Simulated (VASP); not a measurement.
# Al (R-3m) in VASP: relaxation of cell and atoms with PBEsol

Aim: the relaxation of cell and atoms of Al with PBEsol.

Everything below comes from runs of VASP 6.6.1. Logs are shortened: lines on timing, memory, paths and dates and some standing lists are left out, and cuts for length are marked.

**1. The cell of the first run**

It takes space group R-3m (No. 166, trigonal). The conventional cell has a = 2.851 Å, b = 2.851 Å, c = 20.863 Å, α = 90.00°, β = 90.00°, γ = 120.00°. Within 3.7 Å of Al (site symmetry -3m) lie 12 Al at 2.84 to 2.85 Å. Al (site symmetry 3m) has 12 Al at 2.84 to 2.85 Å within 3.7 Å.

**2. Relaxation of cell and atoms, PBEsol**

INCAR

```
SYSTEM = Al
PREC = Accurate ; ENCUT = 600
EDIFF = 1E-6 ; ISMEAR = 0
SIGMA = 0.1 ; LREAL = .FALSE.
LASPH = .TRUE. ; NELM = 60
ALGO = Fast ; ISIF = 3
LWAVE = .FALSE. ; LCHARG = .FALSE.
GGA = PS ; IBRION = 2
NSW = 65 ; EDIFFG = -0.01
```

KPOINTS

```
Automatic mesh
0
G
  18 18 3
  0 0 0
```

POSCAR

```
Al
1.0
    2.8507880358      0.0000000000      0.0000000000
   -1.4253940179      2.4688548598      0.0000000000
    0.0000000000      0.0000000000     20.8633769037
Al
9
Direct
    0.0000000000      0.0000000000      0.0000000000
    0.3333333333      0.6666666667      0.1111111111
    0.0000000000      0.0000000000      0.2222222222
    0.3333333333      0.6666666667      0.3333333333
    0.6666666667      0.3333333333      0.4444444444
    0.3333333333      0.6666666667      0.5555555556
    0.6666666667      0.3333333333      0.6666666667
    0.0000000000      0.0000000000      0.7777777778
    0.6666666667      0.3333333333      0.8888888889
```

Potentials or basis: VASP PAW PBE potentials, release 64 (Al).

Run with:

```sh
> cat potpaw_PBE.64/Al/POTCAR > POTCAR
> mpirun -np 1 vasp_std > vasp.out
```

OUTCAR:

```text
SYSTEM = Al
   PREC = Accurate
   ENCUT = 600
   EDIFF = 1E-6
   ISMEAR = 0
   LREAL = .FALSE.
   LASPH = .TRUE.
   NELM = 60
   ISIF = 3
   GGA = PS
   IBRION = 2
   NSW = 65
   EDIFFG = -0.01

 ion  position               nearest neighbor table
   1  0.000  0.000  0.000-   2 2.84   9 2.84   2 2.84   9 2.84   9 2.84   2 2.84
   2  0.333  0.667  0.111-   1 2.84   3 2.84   1 2.84   3 2.84   1 2.84   3 2.84
   3  0.000  0.000  0.222-   4 2.84   2 2.84   4 2.84   2 2.84   4 2.84   2 2.84
   4  0.333  0.667  0.333-   5 2.84   3 2.84   5 2.84   3 2.84   3 2.84   5 2.84
   5  0.667  0.333  0.444-   4 2.84   4 2.84   4 2.84   6 2.84   6 2.84   6 2.84
   6  0.333  0.667  0.556-   7 2.84   7 2.84   7 2.84   5 2.84   5 2.84   5 2.84
   7  0.667  0.333  0.667-   6 2.84   8 2.84   6 2.84   8 2.84   8 2.84   6 2.84
   8  0.000  0.000  0.778-   7 2.84   9 2.84   7 2.84   9 2.84   7 2.84   9 2.84
   9  0.667  0.333  0.889-   1 2.84   8 2.84   1 2.84   8 2.84   1 2.84   8 2.84

  LATTYP: Found a hexagonal cell.
 ALAT       =     2.8507880358
 C/A-ratio  =     7.3184595423

  Lattice vectors:

 A1 = (   2.8507880358,   0.0000000000,   0.0000000000)
 A2 = (  -1.4253940179,   2.4688548598,   0.0000000000)
 A3 = (   0.0000000000,   0.0000000000,  20.8633769037)

Analysis of symmetry for initial positions (statically):
=====================================================================
 Subroutine PRICEL returns following result:

  LATTYP: Found a trigonal (rhomboedric) cell.
 ALAT       =     7.1465723953
 COS(alpha) =     0.9204382615

  Lattice vectors:

 A1 = (  -1.4253940178,   0.8229516199,  -6.9544589672)
 A2 = (   1.4253940176,   0.8229516201,  -6.9544589693)
 A3 = (   0.0000000001,  -1.6459032399,  -6.9544589672)

   3 primitive cells build up your supercell.

 Routine SETGRP: Setting up the symmetry group for a
 hexagonal supercell.

 Subroutine GETGRP returns: Found 12 space group operations
 (whereof 12 operations were pure point group operations)
 out of a pool of 24 trial point group operations.

The static configuration has the point symmetry D_3d.

Analysis of symmetry for dynamics (positions and initial velocities):
=====================================================================
 Subroutine PRICEL returns following result:

  LATTYP: Found a trigonal (rhomboedric) cell.
 ALAT       =     7.1465723953
 COS(alpha) =     0.9204382615

  Lattice vectors:

[... 124 lines left out ...]
   TEBEG  =    0.0;   TEEND  =   0.0 temperature during run
   PSTRESS=    0.0 pullay stress
   NELECT =      27.0000    total number of electrons
   NUPDOWN=      -1.0000    fix difference up-down
   EMIN   =  10.00;   EMAX   =-10.00  energy-range for DOS
   EFERMI =   0.00;   METHOD = LEGACY
   ISMEAR =     0;   SIGMA  =   0.10  broadening in eV -4-tet -1-fermi 0-gaus
   EFERMI_NEDOS =   21; number of points for ismear=-14 and -15
   IALGO  =     68    algorithm
   IMIX   =      4    mixing-type and parameters
     AMIX     =   0.40;   BMIX     =  1.00
     AMIX_MAG =   1.60;   BMIX_MAG =  1.00
  volume/ion in A,a.u.               =      16.32       110.10
  Fermi-wavevector in a.u.,A,eV,Ry     =   0.930924  1.759192 11.791083  0.866620
  Thomas-Fermi vector in A             =   2.057364
   LORBIT       =      0    0 simple, 1 ext, 2 COOP (PROOUT), +10 PAW based schemes
   GGA     = PS    functional components
   LHFCALC =     F    Hartree Fock is set to
   AEXX    =    0.0000 exact exchange contribution
   IVDW    =     0    specifies the selected vdW correction
   LEPSILON=     F    determine dielectric tensor
   LRPA    =     F    only Hartree local field effects (RPA)
 conjugate gradient relaxation of ions
 non-spin polarized calculation
 RMM-DIIS sequential band-by-band and
 Gauss-broadening in eV      SIGMA  =   0.10
  energy-cutoff  :      600.00
  volume of cell :      146.84
 maximum number of plane-waves:      4931
 NGX is ok and might be reduce to    24
   NGX = 11   NGY = 11   NGZ = 83

--------------------------------------- Ionic step        1  -------------------------------------------

 number of electron      27.0000000 magnetization

 Free energy of the ion-electron system (eV)
  ---------------------------------------------------
  ext. energy  EPLUGINS =         0.00000000
  ---------------------------------------------------
  free energy    TOTEN  =       -36.65542815 eV

  energy without entropy =      -36.63960760  energy(sigma->0) =      -36.64751787

------------------------ aborting loop because EDIFF is reached ----------------------------------------

  FORCE on cell =-STRESS in cart. coord.  units (eV):
  Direction    XX          YY          ZZ          XY          YZ          ZX
  --------------------------------------------------------------------------------------
  -------------------------------------------------------------------------------------
  Total       -0.5852739     -0.5852739      0.8522312      0.0000000      0.0000000      0.0000000
  in kB       -6.3859376     -6.3859376      9.2987152      0.0000000      0.0000000      0.0000000
  external PRESSURE =      -1.1577200 kB  Pullay stress =       0.0000000 kB
[... 202 lines left out ...]
--------------------------------------- Ionic step        6  -------------------------------------------

 number of electron      27.0000000 magnetization

 Free energy of the ion-electron system (eV)
  ---------------------------------------------------
  ext. energy  EPLUGINS =         0.00000000
  ---------------------------------------------------
  free energy    TOTEN  =       -36.66426638 eV

  energy without entropy =      -36.64938191  energy(sigma->0) =      -36.65682414

 E-fermi :   8.0434     XC(G=0): -10.3001

 val. band max:        8.0251233866   @ k =   0.3333   0.0000   0.0000
 cond. band min:       8.0435049990   @ k =  -0.0556   0.3333   0.3333
 fundamental gap:      0.0183816124
 Fermi energy:         8.0433643383

 k-point     1 :       0.0000    0.0000    0.0000
  band No.  band energies     occupation
      1      -3.1407      2.00000
      2      -2.8087      2.00000
      3      -2.8087      2.00000
      4      -1.8162      2.00000
      5      -1.8162      2.00000
      6      -0.1919      2.00000
[... 481 lines left out ...]
      5       3.1070      2.00000
      6       4.4231      2.00000
[... 10 lines left out ...]
     17       9.3863      0.00000
     18       9.4634      0.00000

 [... further k-points ...]

------------------------ aborting loop because EDIFF is reached ----------------------------------------

  FORCE on cell =-STRESS in cart. coord.  units (eV):
  Direction    XX          YY          ZZ          XY          YZ          ZX
  --------------------------------------------------------------------------------------
  -------------------------------------------------------------------------------------
  Total       -0.0604481     -0.0604481     -0.0747254     -0.0000000      0.0000000      0.0000000
  in kB       -0.6598332     -0.6598332     -0.8156792     -0.0000000      0.0000000      0.0000000
  external PRESSURE =      -0.7117819 kB  Pullay stress =       0.0000000 kB
[... 24 lines left out ...]
  FREE ENERGIE OF THE ION-ELECTRON SYSTEM (eV)
  ---------------------------------------------------
  free  energy   TOTEN  =       -36.6642663768 eV

  energy  without entropy=      -36.6493819131  energy(sigma->0) =      -36.65682414

 reached required accuracy - stopping structural energy minimisation
```

Run time: 19 min. Hardware: 1 thread of AMD EPYC 9R14 (Zen 4), shared host; peak memory 0.43 GiB.

What came out:

```
Free energy                           : -36.6643 eV
Relaxed volume                        : 16.31 Å³/atom
Relaxed cell                          : a = 2.835 Å, b = 2.835 Å, c = 21.094 Å, α = 90.00°, β = 90.00°, γ = 120.00°
Space group after relaxing (to 0.1 Å) : R-3m (No. 166)
Energy gained by relaxing             : 1.0 meV/atom
Ionic steps                           : 6
Pressure after relaxing               : -0.1 GPa
Largest force after relaxing          : 0.008 eV/Å
```

Forces in eV/Å, atoms in the order of the input:
```
Al   0.000  0.000  0.000
Al   0.000  0.000 -0.008
Al   0.000  0.000  0.008
Al   0.000  0.000  0.000
Al   0.000  0.000 -0.008
Al   0.000  0.000  0.008
Al   0.000  0.000  0.000
Al   0.000  0.000 -0.008
Al   0.000  0.000  0.008
```

The path:
```tsv
step	energy change (eV)	largest force (eV/Å)	pressure (GPa)	volume (Å³)
1	0.0000	0.0485	-0.12	146.84
2	-0.0064	0.0338	0.02	146.59
3	-0.0083	0.0231	0.12	146.42
4	-0.0074	0.0014	0.33	146.09
5	-0.0086	0.0151	0.19	146.31
6	-0.0088	0.0078	-0.07	146.78
```

Final structure:
```
Al
1.0
     2.83456    0.00000    0.00000
    -1.41728    2.45480    0.00000
     0.00000    0.00000   21.09396
Al
9
Direct
  0.00000 0.00000 0.00000
  0.33333 0.66667 0.11083
  0.00000 0.00000 0.22250
  0.33333 0.66667 0.33333
  0.66667 0.33333 0.44416
  0.33333 0.66667 0.55584
  0.66667 0.33333 0.66667
  0.00000 0.00000 0.77750
  0.66667 0.33333 0.88917
```

Levels at points of the mesh, in eV from the Fermi level:
| k point | band 9 | band 10 | band 11 | band 12 | band 13 | band 14 | band 15 | band 16 | band 17 | band 18 |
| --- | --- | --- | --- | --- | --- | --- | --- | --- | --- | --- |
| (0.00, 0.00, 0.00) | -5.96 | -3.09 | -3.09 | 0.33 | 0.35 | 4.28 | 4.28 | 8.63 | 8.63 | 11.00 |
| (0.50, 0.00, 0.00) | -3.99 | -3.62 | -2.30 | -2.30 | -2.20 | -2.20 | -0.43 | -0.10 | -0.10 | 0.32 |

Caveat: the highest band isn't always empty, so the run may have too few bands; the PAW data sets were made with another functional, which shifts forces and pressure a little.

A closer look at the VASP input:

The output of the VASP run above holds a warning:

```
Your highest band is occupied at some k-points! Unless you are
performing a calculation for an insulator or semiconductor, without
unoccupied bands, you have included TOO FEW BANDS!! Please increase
the parameter NBANDS in file INCAR to ensure that the highest band
is unoccupied at all k-points. It is always recommended to include
a few unoccupied bands to accelerate the convergence of
molecular-dynamics runs (even for insulators or semiconductors),
since the presence of unoccupied bands improves wavefunction
prediction and helps to suppress 'band-crossings'.
```

With 18 bands the highest one wasn't always empty. A run without an empty band can't tell whether further states should be occupied, and if they should, its results are off.

So the calculation was run again with this line in the INCAR, all else as before:

```
NBANDS = 26
```

The warning no longer appears.

|  | first run | second run |
| --- | --- | --- |
| energy per atom, σ → 0 (eV) | -4.0730 | -4.0733 |
| relaxed volume per atom (Å³) | 16.31 | 16.29 |
| relaxed length of the first cell vector (Å) | 2.835 | 2.837 |
| relaxed length of the third cell vector (Å) | 21.094 | 21.032 |

Here the values hardly move, which could only be known by checking.

Both runs used VASP 6.6.1, the later one in a build with local bug fixes. The second took 9.5 min on one core of an Intel Xeon Platinum 8259CL, on a shared host.
